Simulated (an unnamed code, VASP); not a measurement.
# BaHfS3: VASP beside the unnamed code, part 2 of 2

One calculation is typed for both programs; each brings its own data sets. How far apart do they land? The cell is taken from a series of runs on this material, whose earlier steps may have relaxed, scaled, displaced or heated it; both programs get it as it stands.

VASP 6.6.1 and the unnamed code.

So far: Starting point; the unnamed code: G0W0 gap, PBEsol; VASP: G0W0 gap, PBEsol.

## 3. VASP: G0W0 gap, PBEsol (continued)

Level of this step: G0W0 on PBEsol; plane waves and PAW (Ba_sv_GW, Hf_sv_GW, S_GW) (VASP).

Numbers of over 12 decimals in the logs are rounded to 6 here.

OUTCAR, selected parts (step 3):

```text
ion  position               nearest neighbor table
   1  0.009  0.009  0.009-
   2  0.510  0.510  0.510-   4 2.50   5 2.50   3 2.50   4 2.51   5 2.51   3 2.51
   3  0.513  0.513  0.011-   2 2.50   2 2.51
   4  0.513  0.011  0.513-   2 2.50   2 2.51
   5  0.011  0.513  0.513-   2 2.50   2 2.51

  LATTYP: Found a trigonal (rhomboedric) cell.
 ALAT       =     5.0116639638
 COS(alpha) =     0.0002289735

 Subroutine GETGRP returns: Found  6 space group operations
 (whereof  6 operations were pure point group operations)

The static configuration has the point symmetry C_3v.

 Found      4 irreducible k-points:

   k-points           NKPTS =      4   k-points in BZ     NKDIM =      8   number of bands    NBANDS=    173

   dimension x,y,z NGX =    30 NGY =   30 NGZ =   30
   dimension x,y,z NGXF=    60 NGYF=   60 NGZF=   60

   ENCUT  =  330.0 eV  24.25 Ry    4.92 a.u.   7.42  7.42  7.42*2*pi/ulx,y,z

   NELECT =      40.0000    total number of electrons

  energy-cutoff  :      330.00
  volume of cell :      125.88
      direct lattice vectors                 reciprocal lattice vectors
     3.543375835  2.045768992  2.894147994     0.141108373  0.081468957  0.115174944
    -3.543375835  2.045768992  2.894147994    -0.141108373  0.081468957  0.115174944
     0.000000000 -4.091537984  2.894147994     0.000000000 -0.162937915  0.115174944

 k-points in reciprocal lattice and weights: Automatic mesh
   0.00000000  0.00000000  0.00000000       0.125
   0.50000000  0.00000000  0.00000000       0.375
   0.50000000  0.50000000  0.00000000       0.375
   0.50000000  0.50000000  0.50000000       0.125

 E-fermi :   5.1498

 QP shifts <psi_nk| G(iteration)W_0 |psi_nk>: iteration 1
 for sc-GW calculations column KS-energies equals QP-energies in previous step
 and V_xc(KS)=  KS-energies - (<T + V_ion + V_H > + <T+V_H+V_ion>^1  + <V_x>^1)
 k-point   1 :       0.0000    0.0000    0.0000
  band No.  KS-energies  QP-energies   sigma(KS)   V_xc(KS)     V^pw_x(r,r')   Z            occupation Imag(sigma)
    ...
     17       3.7309       3.3784     -12.8626     -12.3822     -15.5218       0.7337       2.0000       0.2996
     18       4.5491       4.2446     -13.8862     -13.4770     -16.4269       0.7442       2.0000       0.2550
     19       4.5544       4.2480     -13.8973     -13.4855     -16.4455       0.7441       2.0000       0.2554
     20       4.5544       4.2480     -13.8973     -13.4855     -16.4455       0.7441       2.0000       0.2554
     21       5.3310       6.0384     -10.9354     -11.8592      -7.0129       0.7657       0.0000      -0.2489
     22       5.3310       6.0384     -10.9354     -11.8592      -7.0129       0.7657       0.0000      -0.2489
     23       5.3354       6.0407     -10.9453     -11.8664      -7.0290       0.7657       0.0000      -0.2485
     24       7.3012       7.9695      -9.3978     -10.2503      -5.4197       0.7839       0.0000      -0.2545
    ...

 k-point   2 :       0.5000    0.0000    0.0000
  band No.  KS-energies  QP-energies   sigma(KS)   V_xc(KS)     V^pw_x(r,r')   Z            occupation Imag(sigma)
    ...
     17       2.5425       2.1471     -12.1126     -11.5772     -14.9990       0.7385       2.0000       0.3942
     18       2.9989       2.6307     -11.8733     -11.3756     -14.5003       0.7399       2.0000       0.3393
     19       4.1189       3.7882     -13.5817     -13.1375     -16.1870       0.7445       2.0000       0.2709
     20       4.1228       3.7916     -13.5855     -13.1407     -16.1931       0.7445       2.0000       0.2709
     21       5.5295       6.2839     -11.2221     -12.2123      -7.1877       0.7619       0.0000      -0.2618
     22       7.9897       9.1307     -13.0081     -14.5266      -8.6430       0.7514       0.0000      -0.3142
     23       8.0069       8.8323     -12.4709     -13.5774      -7.9790       0.7460       0.0000      -0.3832
     24       8.0113       8.8379     -12.4856     -13.5942      -7.9897       0.7456       0.0000      -0.3842
    ...

 k-point   3 :       0.5000    0.5000    0.0000
  band No.  KS-energies  QP-energies   sigma(KS)   V_xc(KS)     V^pw_x(r,r')   Z            occupation Imag(sigma)
    ...
     17       2.6924       2.2660     -13.7632     -13.1934     -16.7945       0.7484       2.0000       0.3224
     18       3.2455       2.8784     -12.6256     -12.1261     -15.4220       0.7349       2.0000       0.3374
     19       3.2455       2.8784     -12.6256     -12.1261     -15.4220       0.7349       2.0000       0.3374
     20       4.8727       4.6241     -13.2951     -12.9596     -15.6394       0.7411       2.0000       0.2473
     21       7.9952       8.8482     -12.4314     -13.5731      -7.8114       0.7471       0.0000      -0.3955
     22       7.9952       8.8482     -12.4314     -13.5731      -7.8114       0.7471       0.0000      -0.3955
     23       8.1545       8.9626     -10.8694     -11.9444      -6.0408       0.7518       0.0000      -0.3762
     24       8.1939       9.1361     -12.1607     -13.4045      -7.8000       0.7575       0.0000      -0.3112
    ...

 k-point   4 :       0.5000    0.5000    0.5000
  band No.  KS-energies  QP-energies   sigma(KS)   V_xc(KS)     V^pw_x(r,r')   Z            occupation Imag(sigma)
    ...
     17       1.2950       0.9168     -12.2704     -11.7520     -15.5191       0.7296       2.0000       0.4916
     18       4.9680       4.7234     -13.4483     -13.1183     -15.8235       0.7413       2.0000       0.2469
     19       4.9680       4.7234     -13.4483     -13.1183     -15.8235       0.7413       2.0000       0.2469
     20       4.9680       4.7234     -13.4483     -13.1183     -15.8235       0.7413       2.0000       0.2469
     21       8.6548       9.3162      -9.0700      -9.9116      -4.9088       0.7859       0.0000      -0.2684
     22       8.6548       9.3162      -9.0700      -9.9116      -4.9088       0.7859       0.0000      -0.2684
     23       8.6548       9.3162      -9.0700      -9.9116      -4.9088       0.7859       0.0000      -0.2684
     24       8.7861       9.5998     -11.5463     -12.6414      -6.5758       0.7430       0.0000      -0.4325
    ...
```

## 4. Comparison

Known differences besides the potentials themselves: fixed occupations in the unnamed code, narrow Gaussian smearing in VASP; the data sets hold 54 valence electrons in the unnamed code (on its default PAW (the set named soft_2) files) and 40 in VASP; the cutoff is 420 eV in the unnamed code and 330 eV in VASP; the unnamed code makes its cores anew for this functional, VASP keeps those of its PBE data sets; the unnamed code integrates over frequency by contour deformation, VASP on a grid of NOMEGA points; the unnamed code's G0W0 levels solve the quasiparticle equation, VASP's are linearised. Total energies have different zeros and are not compared.

The two programs side by side:

| quantity | unnamed code | VASP | difference |
| --- | --- | --- | --- |
| G0W0 gap on the mesh (eV) | 1.13 | 1.31 | -0.19 |
| Kohn-Sham gap under it (eV) | 0.37 | 0.36 | +0.01 |

VASP's log warns that its frequency grid doesn't suit quasiparticle energies on this mesh.

## 5. What came out

- difference in G0W0 gap on the mesh (G0W0 gap, PBEsol): -0.19 eV

The difference in G0W0 gap on the mesh is -0.19 eV (G0W0 gap, PBEsol). The data sets hold unlike numbers of valence electrons (54 in the unnamed code and 40 in VASP), so part of the differences may come from the potentials. What causes the difference of the G0W0 gap, PBEsol pair stays open here. How closely two codes agree says nothing of how well the functional describes the real material.

Wall times of the underlying runs (G0W0, PBEsol, BaHfS3, 5 atoms, k-mesh 2×2×2, screening cutoff 141.5 eV), on shared hosts:

| program | cutoff | bands | empty bands | frequencies | hardware | wall time |
| --- | --- | --- | --- | --- | --- | --- |
| VASP | 330 eV | 173 | – | – | 1 × NVIDIA H100 80GB HBM3 (shared with other runs) with 1 MPI rank × 4 threads of AMD EPYC 7R13 (Zen 3) | not given |
| unnamed code | 420 eV | – | 153 | contour deformation | 4 threads of Arm Neoverse N1 | 14 s |

Each time is that of one step. Some steps read the files of earlier runs, which need not all be listed here.

## A fault in the set-up: too few frequencies

The log of VASP's G0W0 run holds a warning that should have been acted on:

```text
 -----------------------------------------------------------------------------
|                                                                             |
|           W    W    AA    RRRRR   N    N  II  N    N   GGGG   !!!           |
|           W    W   A  A   R    R  NN   N  II  NN   N  G    G  !!!           |
|           W    W  A    A  R    R  N N  N  II  N N  N  G       !!!           |
|           W WW W  AAAAAA  RRRRR   N  N N  II  N  N N  G  GGG   !            |
|           WW  WW  A    A  R   R   N   NN  II  N   NN  G    G                |
|           W    W  A    A  R    R  N    N  II  N    N   GGGG   !!!           |
|                                                                             |
|     Automatic setting of frequency mesh for GW failed. Frequency mesh       |
|     properly not suitable for determining QP energies. Consider             |
|     increasing number of kpoints.                                           |
|                                                                             |
 -----------------------------------------------------------------------------
```

The input set NOMEGA = 64 and nothing else about the grid, which reaches 356 eV with a spacing of 0.60 eV near 10 eV. Its first step, 0.70 eV, is too large beside a starting gap of 0.36 eV. The warning suggests more k points, but the grid itself can be refined on the same mesh. A coarse grid also brings a wide broadening, because the default CSHIFT goes as OMEGAMAX/NOMEGA, and that shifts the quasiparticle levels.

The rerun takes more frequencies, sets the end of the grid's dense part (OMEGAMAX), and fixes CSHIFT so that grid and broadening can be tested one at a time. After a fresh ground state and empty bands, the GW step runs with these changes:

```diff
-NBANDS = 173
+NBANDS = 176
-NOMEGA = 64
+NOMEGA = 768
+MAXMEM = 1400
+OMEGAMAX = 30
+CSHIFT = 0.2
```

MAXMEM only caps each rank's memory. NBANDS is rounded up to a multiple of the ranks. Started by `mpirun -np 16 vasp_std`, it gives these band edges in OUTCAR:

```text
 k-point   4 :       0.5000    0.5000    0.5000
  band No.  KS-energies  QP-energies   sigma(KS)   V_xc(KS)     V^pw_x(r,r')   Z            occupation Imag(sigma)
    ...
     20       4.9680       4.7941     -13.3615     -13.1183     -15.8235       0.7152       2.0000       0.0524
    ...
 k-point   1 :       0.0000    0.0000    0.0000
  band No.  KS-energies  QP-energies   sigma(KS)   V_xc(KS)     V^pw_x(r,r')   Z            occupation Imag(sigma)
    ...
     21       5.3310       5.9101     -11.0768     -11.8593      -7.0129       0.7401       0.0000      -0.0539
```

One finer run alone wouldn't show convergence, so it is part of a series:

| run | NOMEGA | OMEGAMAX (eV) | CSHIFT (eV) | spacing near 10 eV (eV) | grid warning | gap (eV) |
| --- | --- | --- | --- | --- | --- | --- |
| first run | 64 | default | default | 0.60 | yes | 1.315 |
| the same again | 64 | default | default | 0.60 | yes | 1.310 |
| test | 192 | 30 | 0.4 | 0.13 | no | 1.159 |
| test | 192 | 30 | 0.2 | 0.13 | no | 1.142 |
| test | 384 | 30 | 0.2 | 0.14 | no | 1.122 |
| rerun | 768 | 30 | 0.2 | 0.08 | no | 1.116 |
| test | 768 | 30 | 0.1 | 0.08 | no | 1.114 |

Doubling the grid from 384 to 768 points moves the gap by 6 meV, and the warning is gone. Halving the broadening from 0.4 to 0.2 eV moves it by 17 meV, and halving it again by 2 meV. That leaves about 0.02 eV of doubt from the frequency integration. The first run was on 1 × NVIDIA H100 80GB HBM3 (shared with other runs) with 1 MPI rank × 4 threads of AMD EPYC 7R13 (Zen 3), shared host. The new runs used another build of VASP 6.6.1, on 16 MPI ranks of AMD EPYC (Zen 4) in a virtual machine, shared host.

The quasiparticle gap on this mesh is 1.12 eV, not 1.32 eV: the first grid put it 0.20 eV (18 %) too high. The GW correction to the starting gap is +0.75 eV in place of +0.95 eV. The smallest direct gap goes from 1.79 to 1.59 eV. Any other number that rests on VASP's first quasiparticle levels is still that of the coarse grid. The reruns keep the bands, response cutoff and k mesh of the first, so they say nothing about convergence in those.

Beside the unnamed code, whose run is unchanged:

| quantity (eV) | unnamed code | VASP, first | VASP, rerun | difference, first | difference, rerun |
| --- | --- | --- | --- | --- | --- |
| G0W0 gap | 1.13 | 1.32 | 1.12 | -0.19 | +0.01 |

The two programs' G0W0 gaps were 0.19 eV apart, and now are 0.01 eV apart. Most of the first difference came from VASP's frequency grid.

[Lines on the potential files, build, host, timing and source positions are cut from VASP's logs without a mark.]

[Logs are printed without paths, hosts, clocks, repeated set-up lines and the standing remarks that a program may print on its own settings, such as how far it seeks lower states.]

[Hosts, paths, dates, database ids (printed as entryN), source tags and the programs' standing remarks are cut or masked in the printed files.]

[VASP runs that did not converge can be left out without a line of their own.]
